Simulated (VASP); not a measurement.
# BaNd (Fm-3m) in VASP: further runs, part 2 of 2

VASP 6.6.1.

### Step 4. Relaxation of cell and atoms, PBE

This run uses another cell than the first one, of 46.07 Å³/atom.

Contents of INCAR:

```
  PREC = Accurate
  ENCUT = 500
  EDIFF = 1E-7
  ISMEAR = 0
  SIGMA = 0.1
  LREAL = F
  LASPH = T
  NELM = 200
  ALGO = Normal
  ISIF = 3
  LWAVE = F
  LCHARG = F
  GGA = PE
  IBRION = 2
  NSW = 100
  EDIFFG = -0.01
  GGA_COMPAT = F
  NELMIN = 4
  LMAXMIX = 6
```

Contents of KPOINTS:

```
regular mesh
0
Gamma
  14 14 14
```

Contents of POSCAR:

```
BaNd
1.0
    0.0000000000      3.5847859080      3.5847859080
    3.5847859080      0.0000000000      3.5847859080
    3.5847859080      3.5847859080      0.0000000000
Ba Nd
1 1
Direct
    0.5000000000      0.5000000000      0.5000000000
    0.0000000000      0.0000000000      0.0000000000
```

Potentials or basis: VASP PAW PBE potentials, release 64 (Ba_sv, Nd_3), 4f in core.

Started as:

```console
> cat potpaw_PBE.64/Ba_sv/POTCAR potpaw_PBE.64/Nd_3/POTCAR > POTCAR
> mpirun -np 1 vasp_std > vasp.out
```

OUTCAR:

```text
PREC = Accurate
   ENCUT = 500
   EDIFF = 1E-7
   ISMEAR = 0
   LREAL = F
   LASPH = T
   NELM = 200
   ISIF = 3
   GGA = PE
   IBRION = 2
   NSW = 100
   EDIFFG = -0.01
   NELMIN = 4

 ion  position               nearest neighbor table
   1  0.500  0.500  0.500-   2 3.58   2 3.58   2 3.58   2 3.58   2 3.58   2 3.58
   2  0.000  0.000  0.000-   1 3.58   1 3.58   1 3.58   1 3.58   1 3.58   1 3.58

  LATTYP: Found a face centered cubic cell.
 ALAT       =     7.1695718160

  Lattice vectors:

 A1 = (   0.0000000000,   3.5847859080,   3.5847859080)
 A2 = (   3.5847859080,   0.0000000000,   3.5847859080)
 A3 = (   3.5847859080,   3.5847859080,   0.0000000000)

Analysis of symmetry for initial positions (statically):
=====================================================================
 Subroutine PRICEL returns:
 Original cell was already a primitive cell.

 Routine SETGRP: Setting up the symmetry group for a
 face centered cubic supercell.

 Subroutine GETGRP returns: Found 48 space group operations
 (whereof 48 operations were pure point group operations)
 out of a pool of 48 trial point group operations.

The static configuration has the point symmetry O_h .

Analysis of symmetry for dynamics (positions and initial velocities):
=====================================================================
 Subroutine PRICEL returns:
 Original cell was already a primitive cell.

 Routine SETGRP: Setting up the symmetry group for a
 face centered cubic supercell.

 Subroutine GETGRP returns: Found 48 space group operations
 (whereof 48 operations were pure point group operations)
 out of a pool of 48 trial point group operations.

The dynamic configuration has the point symmetry O_h .

 Subroutine INISYM returns: Found 48 space group operations
 (whereof 48 operations are pure point group operations),
 and found     1 'primitive' translations

----------------------------------------------------------------------------------------

                                     Primitive cell

  volume of cell :      92.1339

  direct lattice vectors                    reciprocal lattice vectors
     0.000000000  3.584785908  3.584785908    -0.139478343  0.139478343  0.139478343
     3.584785908  0.000000000  3.584785908     0.139478343 -0.139478343  0.139478343
     3.584785908  3.584785908  0.000000000     0.139478343  0.139478343 -0.139478343

  length of vectors
     5.069652849  5.069652849  5.069652849     0.241583577  0.241583577  0.241583577

  position of ions in fractional coordinates (direct lattice)
     0.500000000  0.500000000  0.500000000
     0.000000000  0.000000000  0.000000000

  ion indices of the primitive-cell ions
   primitive index   ion index
                 1           1
                 2           2

----------------------------------------------------------------------------------------

 KPOINTS: regular mesh

Automatic generation of k-mesh.
 Grid dimensions read from file:
 generate k-points for:   14   14   14

 Generating k-lattice:

  Cartesian coordinates                     Fractional coordinates (reciprocal lattice)
    -0.009962739  0.009962739  0.009962739     0.071428571  0.000000000  0.000000000
     0.009962739 -0.009962739  0.009962739     0.000000000  0.071428571  0.000000000
     0.009962739  0.009962739 -0.009962739     0.000000000  0.000000000  0.071428571

  Length of vectors
     0.017255970  0.017255970  0.017255970

  Shift w.r.t. Gamma in fractional coordinates (k-lattice)
     0.000000000  0.000000000  0.000000000

 Subroutine IBZKPT returns following result:
 ===========================================

 Found    104 irreducible k-points:

 Following reciprocal coordinates:
            Coordinates               Weight
  0.000000  0.000000  0.000000      1.000000
  0.071429  0.000000  0.000000      8.000000
  0.142857  0.000000  0.000000      8.000000
  0.214286  0.000000  0.000000      8.000000
  0.285714  0.000000  0.000000      8.000000
  0.357143  0.000000  0.000000      8.000000
[... 16 lines left out ...]
  0.214286  0.142857  0.000000     24.000000
  0.285714  0.142857  0.000000     24.000000
 [... further k-points ...]
   k-points           NKPTS =    104   k-points in BZ     NKDIM =    104   number of bands    NBANDS=     14
   number of dos      NEDOS =    301   number of ions     NIONS =      2
   total plane-waves  NPLWV =  64000
   dimension x,y,z NGX =    40 NGY =   40 NGZ =   40
   dimension x,y,z NGXF=    80 NGYF=   80 NGZF=   80
   ions per type =               1   1
   NGX,Y,Z   is equivalent  to a cutoff of  13.12, 13.12, 13.12 a.u.
   NGXF,Y,Z  is equivalent  to a cutoff of  26.23, 26.23, 26.23 a.u.
 SYSTEM =  unknown system
   PREC   = accura    normal or accurate (medium, high low for compatibility)
   ISTART =      0    job   : 0-new  1-cont  2-samecut
   ICHARG =      2    charge: 1-file 2-atom 10-const
   ISPIN  =      1    spin polarized calculation?
   LNONCOLLINEAR =      F non collinear calculations
   LSORBIT =      F    spin-orbit coupling
   LASPH  =      T    aspherical Exc in radial PAW
   ENCUT  =  500.0 eV  36.75 Ry    6.06 a.u.   9.24  9.24  9.24*2*pi/ulx,y,z
   NELM   =    200;   NELMIN=  4; NELMDL= -5     # of ELM steps
   EDIFF  = 0.1E-06   stopping-criterion for ELM
   LREAL  =      F    real-space projection
   EDIFFG = -.1E-01   stopping-criterion for IOM
   NSW    =    100    number of steps for IOM
   IBRION =      2    ionic relax: 0-MD 1-quasi-New 2-CG
   NFREE  =      1    steps in history (QN), initial steepest desc. (CG)
   ISIF   =      3    stress and relaxation
   ISYM   =      2    0-nonsym 1-usesym 2-fastsym
   POTIM  = 0.5000    time-step for ionic-motion
   TEBEG  =    0.0;   TEEND  =   0.0 temperature during run
   PSTRESS=    0.0 pullay stress
   NELECT =      21.0000    total number of electrons
   NUPDOWN=      -1.0000    fix difference up-down
   EMIN   =  10.00;   EMAX   =-10.00  energy-range for DOS
   EFERMI =   0.00;   METHOD = LEGACY
   ISMEAR =     0;   SIGMA  =   0.10  broadening in eV -4-tet -1-fermi 0-gaus
   EFERMI_NEDOS =   21; number of points for ismear=-14 and -15
   IALGO  =     38    algorithm
   IMIX   =      4    mixing-type and parameters
     AMIX     =   0.40;   BMIX     =  1.00
     AMIX_MAG =   1.60;   BMIX_MAG =  1.00
  volume/ion in A,a.u.               =      46.07       310.88
  Fermi-wavevector in a.u.,A,eV,Ry     =   1.000019  1.889761 13.606330  1.000037
  Thomas-Fermi vector in A             =   2.132347
   LORBIT       =      0    0 simple, 1 ext, 2 COOP (PROOUT), +10 PAW based schemes
   GGA     = PE    functional components
   LHFCALC =     F    Hartree Fock is set to
   AEXX    =    0.0000 exact exchange contribution
   IVDW    =     0    specifies the selected vdW correction
   LEPSILON=     F    determine dielectric tensor
   LRPA    =     F    only Hartree local field effects (RPA)
 conjugate gradient relaxation of ions
 non-spin polarized calculation
 Gauss-broadening in eV      SIGMA  =   0.10
  energy-cutoff  :      500.00
  volume of cell :       92.13
 maximum number of plane-waves:      2362
 NGX is ok and might be reduce to    40
   NGX = 19   NGY = 19   NGZ = 19

 number of electron      21.0000000 magnetization

 Free energy of the ion-electron system (eV)
  ---------------------------------------------------
  ext. energy  EPLUGINS =         0.00000000
  ---------------------------------------------------
  free energy    TOTEN  =        -5.12672817 eV

  energy without entropy =       -5.10710758  energy(sigma->0) =       -5.11691787

 E-fermi :   2.4086     XC(G=0):  -8.5109

 val. band max:        2.4079905222   @ k =   0.2143   0.1429   0.0000
 cond. band min:       2.4093795968   @ k =  -0.3571   0.3571   0.0714
 fundamental gap:      0.0013890746
 Fermi energy:         2.4085811927

 k-point     1 :       0.0000    0.0000    0.0000
  band No.  band energies     occupation
      1     -36.5143      2.00000
      2     -25.7657      2.00000
      3     -17.6241      2.00000
      4     -17.6241      2.00000
      5     -17.6241      2.00000
      6     -10.9737      2.00000
      7     -10.9737      2.00000
      8     -10.9737      2.00000
      9      -0.6517      2.00000
     10       1.8296      2.00000
     11       1.8296      2.00000
     12       1.8298      2.00000
     13       1.8298      2.00000
     14       1.8298      2.00000
[... 377 lines left out ...]
      1     -36.5132      2.00000
      2     -25.7648      2.00000
      3     -17.6322      2.00000
      4     -17.6306      2.00000
      5     -17.6234      2.00000
      6     -11.0944      2.00000
      7     -11.0091      2.00000
      8     -11.0013      2.00000
      9       0.2941      2.00000
     10       1.4699      2.00000
     11       2.2317      1.98762
     12       2.6417      0.00098
     13       2.7336      0.00000
     14       2.8321      0.00000

 [... further k-points ...]
[... 5 lines left out ...]
  --------------------------------------------------------------------------------------
  -------------------------------------------------------------------------------------
  Total        0.0144551      0.0144551      0.0144551     -0.0000000      0.0000000      0.0000000
  in kB        0.2513692      0.2513692      0.2513692     -0.0000000      0.0000000      0.0000000
  external PRESSURE =       0.2513692 kB  Pullay stress =       0.0000000 kB

 VOLUME and BASIS-vectors are now :
 -----------------------------------------------------------------------------
  energy-cutoff  :      500.00
  volume of cell :       92.13
      direct lattice vectors                 reciprocal lattice vectors
     0.000000000  3.584785908  3.584785908    -0.139478343  0.139478343  0.139478343
     3.584785908  0.000000000  3.584785908     0.139478343 -0.139478343  0.139478343
     3.584785908  3.584785908  0.000000000     0.139478343  0.139478343 -0.139478343

 POSITION                                       TOTAL-FORCE (eV/Angst)
 -----------------------------------------------------------------------------------
      3.58479      3.58479      3.58479        -0.000000     -0.000000      0.000000
      0.00000      0.00000      0.00000         0.000000      0.000000     -0.000000
 -----------------------------------------------------------------------------------
    total drift:                                0.000000     -0.000000     -0.000000

  FREE ENERGIE OF THE ION-ELECTRON SYSTEM (eV)
  ---------------------------------------------------
  free  energy   TOTEN  =        -5.1267281692 eV

  energy  without entropy=       -5.1071075770  energy(sigma->0) =       -5.11691787

 reached required accuracy - stopping structural energy minimisation
```

It took 1.9 min on 1 thread of Intel Xeon Platinum 8488C (Sapphire Rapids), shared host; peak memory 0.34 GiB.

What came out:

- Free energy: -5.1267 eV
- Pressure after relaxing: 0.0 GPa

Final structure:
```
CELL_PARAMETERS angstrom
0.00000 3.58479 3.58479
3.58479 0.00000 3.58479
3.58479 3.58479 0.00000
ATOMIC_POSITIONS crystal
Ba 0.50000 0.50000 0.50000
Nd 0.00000 0.00000 0.00000
```

Caveat: the relaxation stopped at its first step, so nothing moved; the highest band isn't always empty, so the run may have too few bands; spin-orbit coupling is left out, which moves the levels of the heavy elements; the 4f electrons are frozen in the core, so they carry no moment and show no levels.

### Step 5. The runs side by side

| task | cell | k mesh | pressure (GPa) |
| --- | --- | --- | --- |
| relaxation of cell and atoms | relaxed from a = 4.642 Å, angles 60.0°, 2 atoms | 4 × 4 × 4 | 0.0 |
| single point | a = 5.051 Å, angles 60.0°, 2 atoms | 14 × 14 × 14 | 0.2 |
| relaxation of cell and atoms | relaxed from a = 5.070 Å, angles 60.0°, 2 atoms | 14 × 14 × 14 | 0.0 |

Alike in all rows: level PBE; potentials or basis VASP PAW PBE potentials, release 64 (Ba_sv, Nd_3), 4f in core; no spin polarisation; cutoff (eV) 500; smearing gaussian 0.1 eV.

Caveats: some runs use coarse meshes; spin-orbit coupling is left out, which moves the levels of the heavy elements; the 4f electrons are frozen in the core, so they carry no moment and show no levels; the highest band isn't always empty, so the run may have too few bands (at least some runs); the volume moved by over 15 % at a fixed basis, so the end points are rough (at least some runs); the relaxation stopped at its first step, so nothing moved (at least some runs).

Total energies depend on the potentials used, so only differences within one code and one set of settings carry meaning.

Refining the calculation:

The output of one of the VASP runs behind these results (BaNd, PBE, 14×14×14 mesh) holds a warning:

```
Your highest band is occupied at some k-points! Unless you are
performing a calculation for an insulator or semiconductor, without
unoccupied bands, you have included TOO FEW BANDS!! Please increase
the parameter NBANDS in file INCAR to ensure that the highest band
is unoccupied at all k-points. It is always recommended to include
a few unoccupied bands to accelerate the convergence of
molecular-dynamics runs (even for insulators or semiconductors),
since the presence of unoccupied bands improves wavefunction
prediction and helps to suppress 'band-crossings'.
```

With 14 bands the highest one wasn't always empty. A run without an empty band can't tell whether further states should be occupied, and if they should, its results are off.

So the calculation was run again with this line in the INCAR, and nothing else changed:

```
NBANDS = 20
```

The warning no longer appears.

|  | first run | second run |
| --- | --- | --- |
| energy per atom, σ → 0 (eV) | -2.5585 | -2.5585 |
| relaxed volume per atom (Å³) | 46.07 | 46.07 |
| relaxed length of the first cell vector (Å) | 5.070 | 5.070 |

Here the values hardly move, which could only be known by checking.

Both runs used VASP 6.6.1, the later one in a build with local bug fixes. The second took 175 s on one core of an Intel Xeon Platinum 8375C, on a shared host.
